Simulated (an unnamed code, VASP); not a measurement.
# PtS2 in two plane-wave programs

Aim: how closely do two programs agree when they are given the same cell, functional and k mesh? The cell is taken from a series of runs on this material, whose earlier steps may have relaxed, scaled, displaced or heated it; both programs get it as it stands.

Method: plane waves, with VASP 6.6.1 beside it; PBE, in the unnamed code.

### Step 1. The starting structure

The cell holds 3 atoms: 1 Pt and 2 S. Cell: a = 3.485 Å, b = 3.485 Å, c = 30.000 Å, α = 90.0°, β = 90.0°, γ = 120.0°. Vacuum lies along c.

### Step 2. VASP: zone-centre phonons, PBE, pair 1

Second derivatives magnify differences that forces hide, and they need a tight electronic threshold.

Lines of VASP's logs that name or quote its potential files are left out.

INCAR reads:

```
SYSTEM = PtS2
PREC = Accurate
ENCUT = 500
EDIFF = 1E-08
NELM = 120
ISMEAR = 1
SIGMA = 0.2
LREAL = .FALSE.
ALGO = Normal
GGA = PE
NBANDS = 17
LASPH = .TRUE.
LORBIT = 11
LWAVE = .FALSE.
LCHARG = .FALSE.
ISIF = 2
LDIPOL = .TRUE.
IDIPOL = 3
DIPOL = 0.5 0.5 0.333
LVHAR = .TRUE.
IBRION = 8
GGA_COMPAT = .FALSE.
NELMDL = -8
KPAR = 2
```

POSCAR reads:

```
PtS2
1.0
    3.4852388710      0.0000000000      0.0000000000
   -1.7426194355      3.0183054005      0.0000000000
    0.0000000000      0.0000000000     30.0000000000
Pt S
1 2
Direct
    0.3333333333      0.6666666667      0.3333333333
    0.6666666667      0.3333333333      0.3796361141
    0.6666666667      0.3333333333      0.2870305526
```

KPOINTS reads:

```
Automatic mesh
0
Gamma
15 15 1
0 0 0
```

The projector-augmented-wave data sets are Pt and S (PBE family, release 64).

Launch:

```console
$ mpirun -np 2 vasp_std
```

Numbers of over 12 decimals in the logs are rounded to 6 here.

The log of the run:

```text
[banner, memory and clock lines left out]
running    2 mpi-ranks, on    1 nodes
 distrk:  each k-point on    1 cores,    2 groups
 distr:  one band on    1 cores,    1 groups

 POSCAR found type information on POSCAR PtS
 POSCAR found :  2 types and       3 ions
 LDA part: xc-table for (Slater+PW92), standard interpolation
 POSCAR, INCAR and KPOINTS ok, starting setup
 FFT: planning ... GRIDC
 FFT: planning ... GRID_SOFT
 FFT: planning ... GRID
 WAVECAR not read
 entering main loop
       N       E                     dE             d eps       ncg     rms          rms(c)
DAV:   1     0.171115980271E+03    0.17112E+03   -0.67884E+03   918   0.879E+02
DAV:   2     0.532229224799E+01   -0.16579E+03   -0.15643E+03  1471   0.166E+02
DAV:   3    -0.143222497666E+02   -0.19645E+02   -0.19424E+02  1200   0.704E+01
DAV:   4    -0.146970063511E+02   -0.37476E+00   -0.37016E+00  1259   0.116E+01
DAV:   5    -0.147039476293E+02   -0.69413E-02   -0.69345E-02  1313   0.155E+00
DAV:   6    -0.147042122373E+02   -0.26461E-03   -0.26460E-03  1372   0.283E-01
DAV:   7    -0.147042196604E+02   -0.74232E-05   -0.74229E-05  1336   0.376E-02
DAV:   8    -0.147042200726E+02   -0.41221E-06   -0.41255E-06  1416   0.764E-03    0.180E+01
DAV:   9    -0.140856556895E+02    0.61856E+00   -0.91422E+00  1246   0.231E+01    0.135E+01
DAV:  10    -0.138311502271E+02    0.25451E+00   -0.36043E+00  1132   0.185E+01    0.506E+00
DAV:  11    -0.136627205630E+02    0.16843E+00   -0.49672E-01  1085   0.586E+00    0.663E-01
DAV:  12    -0.136586839170E+02    0.40366E-02   -0.44213E-02  1168   0.154E+00    0.236E-01
DAV:  13    -0.136588778584E+02   -0.19394E-03   -0.22297E-03  1185   0.341E-01    0.162E-01
DAV:  14    -0.136589408254E+02   -0.62967E-04   -0.34309E-04  1110   0.168E-01    0.104E-01
[...]
DAV:  23    -0.136589241919E+02   -0.10586E-06   -0.55708E-08  1050   0.116E-03    0.136E-04
DAV:  24    -0.136589242518E+02   -0.59886E-07   -0.96396E-10  1039   0.182E-04    0.123E-04
DAV:  25    -0.136589244348E+02   -0.18294E-06   -0.47616E-09   811   0.151E-04    0.541E-05
DAV:  26    -0.136589244977E+02   -0.62995E-07   -0.11019E-09  1003   0.136E-04    0.818E-05
DAV:  27    -0.136589245460E+02   -0.48287E-07   -0.35988E-10   941   0.687E-05    0.190E-05
DAV:  28    -0.136589245639E+02   -0.17870E-07   -0.17577E-10   923   0.531E-05    0.381E-05
DAV:  29    -0.136589245765E+02   -0.12630E-07    0.20321E-10   981   0.261E-05    0.999E-06
DAV:  30    -0.136589245834E+02   -0.68358E-08    0.23996E-10   969   0.153E-05
   1 F= -.13658925E+02 E0= -.13658179E+02  d E =-.223776E-02
 Linear response reoptimize wavefunctions to high precision
DAV:   1    -0.136589245885E+02   -0.51209E-08    0.22499E-10   941   0.146E-05
DAV:   2    -0.136589245884E+02    0.50932E-10    0.24887E-10   891   0.303E-06
 Linear response DOF=           4
 Linear response progress:
  Degree of freedom:   1/  4
       N       E                     dE             d eps       ncg     rms          rms(c)
RMM:   1    -0.255991035575E+00   -0.25599E+00   -0.28461E-01  6877   0.329E+00
RMM:   2    -0.249862045364E+00    0.61290E-02   -0.83285E-03  6018   0.528E-01    0.217E-01
RMM:   3    -0.249859662895E+00    0.23825E-05   -0.45750E-04  6019   0.126E-01    0.133E-01
RMM:   4    -0.250580624614E+00   -0.72096E-03   -0.66341E-04  6317   0.140E-01    0.273E-02
RMM:   5    -0.250548840669E+00    0.31784E-04   -0.33367E-05  6337   0.381E-02    0.964E-03
RMM:   6    -0.250548969965E+00   -0.12930E-06   -0.46199E-06  6623   0.123E-02    0.192E-03
RMM:   7    -0.250538233229E+00    0.10737E-04   -0.15711E-06  6690   0.569E-03    0.982E-04
RMM:   8    -0.250530710832E+00    0.75224E-05   -0.15436E-06  6677   0.151E-03    0.195E-04
RMM:   9    -0.250529678062E+00    0.10328E-05   -0.10968E-06  7026   0.363E-04    0.117E-04
RMM:  10    -0.250528767489E+00    0.91057E-06   -0.25586E-07  6782   0.246E-04    0.292E-05
RMM:  11    -0.250528916599E+00   -0.14911E-06   -0.20809E-07  7339   0.129E-04    0.175E-05
RMM:  12    -0.250529060562E+00   -0.14396E-06    0.35157E-08  6945   0.968E-05    0.462E-06
RMM:  13    -0.250529119531E+00   -0.58969E-07    0.94354E-09  7381   0.820E-05    0.255E-06
RMM:  14    -0.250529133754E+00   -0.14223E-07   -0.13543E-08  7264   0.788E-05    0.939E-07
RMM:  15    -0.250529145302E+00   -0.11548E-07   -0.44004E-09  7245   0.771E-05    0.444E-07
RMM:  16    -0.250529140847E+00    0.44549E-08   -0.63884E-09  6377   0.765E-05    0.268E-07
 first order change of Fermi-energy   0.96679E-04
 force on displaced ion       1 direction 1 :   1.138  -0.015   0.000
 Linear response progress:
  Degree of freedom:   2/  4
       N       E                     dE             d eps       ncg     rms          rms(c)
RMM:   1    -0.320003576944E+00   -0.32000E+00   -0.36309E-01  2279   0.355E+00
RMM:   2    -0.312555706227E+00    0.74479E-02   -0.16611E-02  1579   0.796E-01    0.893E-01
RMM:   3    -0.373303646187E+00   -0.60748E-01   -0.19321E-01  1850   0.152E+00    0.157E+00
RMM:   4    -0.278734806203E+00    0.94569E-01   -0.61500E-02  1669   0.931E-01    0.149E-01
RMM:   5    -0.278408052745E+00    0.32675E-03   -0.25842E-03  1618   0.233E-01    0.621E-02
RMM:   6    -0.278645693684E+00   -0.23764E-03   -0.92273E-05  1616   0.483E-02    0.451E-02
RMM:   7    -0.278902705808E+00   -0.25701E-03   -0.53180E-05  1642   0.320E-02    0.962E-03
RMM:   8    -0.278879531432E+00    0.23174E-04   -0.12671E-06  1653   0.688E-03    0.533E-03
RMM:   9    -0.278927067897E+00   -0.47536E-04   -0.77041E-06  1609   0.103E-02    0.306E-03
RMM:  10    -0.278951466751E+00   -0.24399E-04   -0.30333E-06  1660   0.436E-03    0.107E-03
RMM:  11    -0.278973147578E+00   -0.21681E-04   -0.34176E-06  1629   0.291E-03    0.615E-04
RMM:  12    -0.278985166507E+00   -0.12019E-04    0.29517E-06  1712   0.195E-03    0.556E-04
RMM:  13    -0.278990243356E+00   -0.50768E-05    0.21965E-06  1705   0.112E-03    0.514E-04
RMM:  14    -0.278993373734E+00   -0.31304E-05   -0.27042E-06  1758   0.125E-03    0.150E-04
[...]
RMM:  20    -0.278984399582E+00    0.26709E-06    0.10545E-07  1714   0.102E-04    0.390E-06
RMM:  21    -0.278984338364E+00    0.61218E-07    0.99308E-10  1715   0.846E-05    0.337E-06
RMM:  22    -0.278984355229E+00   -0.16865E-07    0.18051E-08  1691   0.720E-05    0.175E-06
RMM:  23    -0.278984402197E+00   -0.46968E-07   -0.12366E-08  1646   0.700E-05    0.892E-07
RMM:  24    -0.278984433901E+00   -0.31705E-07    0.13726E-08  1658   0.695E-05    0.984E-07
RMM:  25    -0.278984484422E+00   -0.50521E-07    0.13763E-08  1648   0.692E-05    0.708E-07
RMM:  26    -0.278984496356E+00   -0.11934E-07    0.20743E-08  1554   0.686E-05    0.260E-07
RMM:  27    -0.278984502820E+00   -0.64642E-08    0.10905E-08  1627   0.686E-05    0.175E-07
 first order change of Fermi-energy   0.10336E+00
 force on displaced ion       1 direction 3 :   0.000  -0.000   0.682
 Linear response progress:
  Degree of freedom:   3/  4
       N       E                     dE             d eps       ncg     rms          rms(c)
RMM:   1    -0.975730086580E-01   -0.97573E-01    0.91059E-03  9360   0.202E+00
RMM:   2    -0.959983493637E-01    0.15747E-02   -0.27672E-03  6305   0.319E-01    0.131E-01
RMM:   3    -0.960837724101E-01   -0.85423E-04   -0.12512E-04  6239   0.703E-02    0.714E-02
RMM:   4    -0.963021168829E-01   -0.21834E-03   -0.32013E-05  6636   0.388E-02    0.135E-02
RMM:   5    -0.963234722172E-01   -0.21355E-04   -0.98731E-07  6922   0.944E-03    0.433E-03
RMM:   6    -0.963129533455E-01    0.10519E-04   -0.12628E-06  6923   0.394E-03    0.304E-03
RMM:   7    -0.963115633447E-01    0.13900E-05   -0.47810E-07  6859   0.202E-03    0.111E-03
RMM:   8    -0.963146643401E-01   -0.31010E-05   -0.23586E-07  6999   0.859E-04    0.215E-04
RMM:   9    -0.963148153670E-01   -0.15103E-06   -0.79143E-08  7157   0.274E-04    0.111E-04
RMM:  10    -0.963147093143E-01    0.10605E-06    0.23887E-08  6992   0.204E-04    0.435E-05
RMM:  11    -0.963146902794E-01    0.19035E-07    0.55485E-08  7175   0.164E-04    0.119E-05
RMM:  12    -0.963147170774E-01   -0.26798E-07    0.26581E-08  7463   0.133E-04    0.857E-06
RMM:  13    -0.963147424912E-01   -0.25414E-07    0.46555E-08  7336   0.129E-04    0.384E-06
RMM:  14    -0.963147608565E-01   -0.18365E-07    0.76770E-08  7572   0.128E-04    0.191E-06
RMM:  15    -0.963147589231E-01    0.19334E-08    0.89996E-08  7301   0.125E-04    0.804E-07
 first order change of Fermi-energy  -0.16894E-04
 force on displaced ion       2 direction 1 :  -0.672  -0.005   0.001
 Linear response progress:
  Degree of freedom:   4/  4
       N       E                     dE             d eps       ncg     rms          rms(c)
RMM:   1    -0.146452695871E+00   -0.14645E+00    0.54215E-02  2436   0.210E+00
RMM:   2    -0.139978121967E+00    0.64746E-02   -0.59069E-03  1593   0.525E-01    0.438E-01
RMM:   3    -0.149774833485E+00   -0.97967E-02   -0.32215E-02  1754   0.629E-01    0.670E-01
RMM:   4    -0.134249573705E+00    0.15525E-01   -0.92954E-03  1655   0.386E-01    0.152E-01
RMM:   5    -0.134235625453E+00    0.13948E-04   -0.37613E-04  1613   0.100E-01    0.505E-02
RMM:   6    -0.134405988229E+00   -0.17036E-03   -0.17237E-05  1621   0.218E-02    0.178E-02
RMM:   7    -0.134491617233E+00   -0.85629E-04   -0.62156E-06  1641   0.107E-02    0.674E-03
RMM:   8    -0.134519495876E+00   -0.27879E-04   -0.11714E-06  1647   0.545E-03    0.271E-03
RMM:   9    -0.134561808013E+00   -0.42312E-04   -0.11488E-06  1632   0.357E-03    0.146E-03
RMM:  10    -0.134598082827E+00   -0.36275E-04   -0.95274E-07  1640   0.288E-03    0.860E-04
RMM:  11    -0.134635135803E+00   -0.37053E-04   -0.10331E-06  1632   0.249E-03    0.526E-04
RMM:  12    -0.134640970412E+00   -0.58346E-05    0.39760E-07  1714   0.703E-04    0.220E-04
RMM:  13    -0.134646857268E+00   -0.58869E-05   -0.17042E-07  1727   0.118E-03    0.143E-04
RMM:  14    -0.134646780951E+00    0.76316E-07   -0.19531E-06  1747   0.466E-04    0.938E-05
RMM:  15    -0.134646596973E+00    0.18398E-06   -0.49145E-07  1781   0.522E-04    0.489E-05
RMM:  16    -0.134645438315E+00    0.11587E-05    0.37575E-09  1746   0.268E-04    0.485E-05
RMM:  17    -0.134644468273E+00    0.97004E-06   -0.72531E-08  1768   0.240E-04    0.215E-05
RMM:  18    -0.134643686511E+00    0.78176E-06    0.15715E-07  1766   0.180E-04    0.111E-05
RMM:  19    -0.134643305829E+00    0.38068E-06    0.86916E-08  1769   0.153E-04    0.431E-06
RMM:  20    -0.134643166380E+00    0.13945E-06    0.17292E-07  1786   0.146E-04    0.264E-06
RMM:  21    -0.134643168266E+00   -0.18863E-08    0.93359E-08  1720   0.123E-04    0.117E-06
 first order change of Fermi-energy  -0.85998E+00
 force on displaced ion       2 direction 3 :  -0.000  -0.000  -6.507
 Linear response finished
```

Hardware: 2 MPI ranks of Intel Xeon Platinum 8488C (Sapphire Rapids), shared host.

Parts of OUTCAR (step 2):

```text
ion  position               nearest neighbor table
   1  0.333  0.667  0.333-   3 2.45   3 2.45   3 2.45   2 2.45   2 2.45   2 2.45
   2  0.667  0.333  0.380-   1 2.45   1 2.45   1 2.45   3 2.78
   3  0.667  0.333  0.287-   1 2.45   1 2.45   1 2.45   2 2.78

  LATTYP: Found a hexagonal cell.
 ALAT       =     3.4852388710
 C/A-ratio  =     8.6077313809

 Subroutine GETGRP returns: Found 12 space group operations
 (whereof  6 operations were pure point group operations)

The static configuration has the point symmetry C_3v.
 The point group associated with its full space group is D_3h.

 Found     27 irreducible k-points:

   k-points           NKPTS =     27   k-points in BZ     NKDIM =     27   number of bands    NBANDS=     17

   dimension x,y,z NGX =    28 NGY =   28 NGZ =  224
   dimension x,y,z NGXF=    56 NGYF=   56 NGZF=  448

   ENCUT  =  500.0 eV  36.75 Ry    6.06 a.u.   6.35  6.35 54.70*2*pi/ulx,y,z

   NELECT =      22.0000    total number of electrons

 k-points in reciprocal lattice and weights: Automatic mesh
   0.00000000  0.00000000  0.00000000       0.004
   0.06666667  0.00000000  0.00000000       0.027
   0.13333333  0.00000000  0.00000000       0.027
   0.20000000 -0.00000000  0.00000000       0.027
   0.26666667  0.00000000  0.00000000       0.027
   0.33333333  0.00000000  0.00000000       0.027
   0.40000000  0.00000000  0.00000000       0.027
   0.46666667  0.00000000  0.00000000       0.027
   0.06666667  0.06666667  0.00000000       0.027
[...]
0.33333333  0.26666667  0.00000000       0.053
   0.33333333  0.33333333  0.00000000       0.009

 dipolmoment           0.000000      0.000000      0.000000 electrons x Angstroem

 average (electrostatic) potential at core
       1 -77.8749       2 -95.6871       3 -95.6871

  Total       -0.1290984     -0.1290984     -0.1430680      0.0000000      0.0000000     -0.0000000
  in kB       -0.6554120     -0.6554120     -0.7263335      0.0000000      0.0000000     -0.0000000
  external PRESSURE =      -0.6790525 kB  Pullay stress =       0.0000000 kB

  energy-cutoff  :      500.00
  volume of cell :      315.59
      direct lattice vectors                 reciprocal lattice vectors
     3.485238871  0.000000000  0.000000000     0.286924379  0.165655868  0.000000000
    -1.742619435  3.018305401  0.000000000     0.000000000  0.331311735  0.000000000
     0.000000000  0.000000000 30.000000000     0.000000000  0.000000000  0.033333333

 POSITION                                       TOTAL-FORCE (eV/Angst)
 -----------------------------------------------------------------------------------
     -0.00000      2.01220     10.00000         0.000000      0.000000     -0.000000
      1.74262      1.00610     11.38908        -0.000000      0.000000     -0.041525
      1.74262      1.00610      8.61092        -0.000000      0.000000      0.041525
 -----------------------------------------------------------------------------------
    total drift:                               -0.000000      0.000000      0.000025

 Eigenvectors and eigenvalues of the dynamical matrix
 ----------------------------------------------------

   1 f  =    9.165725 THz    57.589949 2PiTHz  305.735680 cm-1    37.906376 meV
             X         Y         Z           dx          dy          dz
     -0.000000  2.012204 10.000000    -0.000000   -0.000000    0.000000
      1.742619  1.006102 11.389083     0.000000    0.000000   -0.707107
      1.742619  1.006102  8.610917    -0.000000   -0.000000    0.707107

   2 f  =    3.994387 THz    25.097472 2PiTHz  133.238402 cm-1    16.519449 meV
             X         Y         Z           dx          dy          dz
     -0.000000  2.012204 10.000000    -0.000000   -0.000000    0.209809
      1.742619  1.006102 11.389083     0.000000    0.000000   -0.691368
      1.742619  1.006102  8.610917    -0.000000   -0.000000   -0.691368

   3 f  =    3.814061 THz    23.964449 2PiTHz  127.223367 cm-1    15.773680 meV
             X         Y         Z           dx          dy          dz
     -0.000000  2.012204 10.000000    -0.000000   -0.000000   -0.000000
      1.742619  1.006102 11.389083    -0.707107   -0.000001   -0.000000
      1.742619  1.006102  8.610917     0.707107    0.000001   -0.000000

   4 f  =    3.814061 THz    23.964449 2PiTHz  127.223367 cm-1    15.773680 meV
             X         Y         Z           dx          dy          dz
     -0.000000  2.012204 10.000000     0.000000    0.000000   -0.000000
      1.742619  1.006102 11.389083    -0.000001    0.707107    0.000000
      1.742619  1.006102  8.610917     0.000001   -0.707107    0.000000

   5 f  =    0.003759 THz     0.023621 2PiTHz    0.125401 cm-1     0.015548 meV
             X         Y         Z           dx          dy          dz
     -0.000000  2.012204 10.000000    -0.116791    0.858832    0.000000
      1.742619  1.006102 11.389083    -0.047523    0.349465   -0.000000
      1.742619  1.006102  8.610917    -0.047523    0.349465    0.000000

   6 f  =    0.003759 THz     0.023621 2PiTHz    0.125401 cm-1     0.015548 meV
             X         Y         Z           dx          dy          dz
     -0.000000  2.012204 10.000000    -0.858832   -0.116791   -0.000000
      1.742619  1.006102 11.389083    -0.349465   -0.047523    0.000000
      1.742619  1.006102  8.610917    -0.349465   -0.047523    0.000000

   7 f/i=    1.276100 THz     8.017975 2PiTHz   42.566126 cm-1     5.277525 meV
             X         Y         Z           dx          dy          dz
     -0.000000  2.012204 10.000000    -0.000000    0.000000   -0.977742
      1.742619  1.006102 11.389083     0.000000   -0.000000   -0.148357
      1.742619  1.006102  8.610917    -0.000000    0.000000   -0.148357

   8 f/i=    2.393868 THz    15.041118 2PiTHz   79.850852 cm-1     9.900239 meV
             X         Y         Z           dx          dy          dz
     -0.000000  2.012204 10.000000     0.000001    0.498766    0.000000
      1.742619  1.006102 11.389083    -0.000001   -0.612875   -0.000000
      1.742619  1.006102  8.610917    -0.000001   -0.612875    0.000000

   9 f/i=    2.393868 THz    15.041118 2PiTHz   79.850852 cm-1     9.900239 meV
             X         Y         Z           dx          dy          dz
     -0.000000  2.012204 10.000000    -0.498766    0.000001    0.000000
      1.742619  1.006102 11.389083     0.612875   -0.000001   -0.000000
      1.742619  1.006102  8.610917     0.612875   -0.000001    0.000000

 ELASTIC MODULI CONTR FROM IONIC RELAXATION (kBar)
 Direction    XX          YY          ZZ          XY          YZ          ZX
 --------------------------------------------------------------------------------
 XX        -136.3460   -136.3460   -174.2373      0.0000     -0.0000      0.0000
 YY        -136.3460   -136.3460   -174.2373      0.0000     -0.0000     -0.0000
 ZZ        -174.2373   -174.2373   -222.6588      0.0000     -0.0000     -0.0000
 XY           0.0000      0.0000      0.0000     -0.0000      0.0000      0.0000
 YZ          -0.0000     -0.0000     -0.0000      0.0000    -35.6348      0.0000
 ZX           0.0000     -0.0000     -0.0000      0.0000      0.0000    -32.1434
 --------------------------------------------------------------------------------

 vacuum level on the upper side and lower side of the slab         2.118         2.118
```

Energies printed during the response cycles are not total energies of the cell.

### Going back: the dipole correction in a response run

The input of VASP's phonon run in step 2 combines linear response (IBRION = 8) with the dipole correction (LDIPOL). VASP doesn't warn of that, but in this version the combination can spoil the modes that move atoms along the normal. The modes show it: a free slab can be moved in any direction at no cost, so three of them must be zero, yet only two lie within 10 cm⁻¹ of zero.

The rerun leaves the dipole correction out. Changes to INCAR:

```diff
-LDIPOL = .TRUE.
-IDIPOL = 3
-DIPOL = 0.5 0.5 0.333
-LVHAR = .TRUE.
-KPAR = 2
+KPAR = 8
```

KPAR shares the k points among the ranks. The runs of the test:

| run | LDIPOL |
| --- | --- |
| first run | on |
| rerun | off |
| finite displacements | on |

The modes in cm⁻¹, with imaginary ones negative and each column sorted, so that a row need not be the same vibration throughout:

| no. | first run | rerun | finite displacements |
| --- | --- | --- | --- |
| 1 | -79.9 | -79.8 | -79.8 |
| 2 | -79.9 | -79.8 | -79.8 |
| 3 | -42.6 | 0.0 | -0.5 |
| 4 | 0.1 | 0.1 | 0.0 |
| 5 | 0.1 | 0.1 | 0.0 |
| 6 | 127.2 | 88.7 | 88.7 |
| 7 | 127.2 | 127.2 | 126.4 |
| 8 | 133.2 | 127.2 | 126.4 |
| 9 | 305.7 | 305.4 | 305.4 |

Finite displacements (IBRION = 6) are an independent check, and do work with the dipole correction. Row by row, the rerun and that check differ by at most 0.9 cm⁻¹. Differences are taken before rounding. The first run was on 2 MPI ranks of Intel Xeon Platinum 8488C (Sapphire Rapids), shared host. The new runs used another build of VASP 6.6.1, on 8 MPI ranks of AMD EPYC (Zen 4) in a virtual machine, shared host.

Row by row, the first run and the rerun differ most at no. 3 (-42.6 against 0.0 cm⁻¹), no. 6 (127.2 against 88.7 cm⁻¹) and no. 8 (133.2 against 127.2 cm⁻¹). These values supersede the first ones. Other numbers and conclusions above still rest on the first settings, and may be off too.

(Part 1 of 2 ends here.)

[Lines on the potential files, build, host, timing and source positions are cut from VASP's logs without a mark.]

[Logs are printed without paths, hosts, clocks, repeated set-up lines and the standing remarks that a program may print on its own settings, such as how far it seeks lower states.]

[Hosts, paths, dates, database ids (printed as entryN), source tags and the programs' standing remarks are cut or masked in the printed files.]

[VASP runs that did not converge can be left out without a line of their own.]
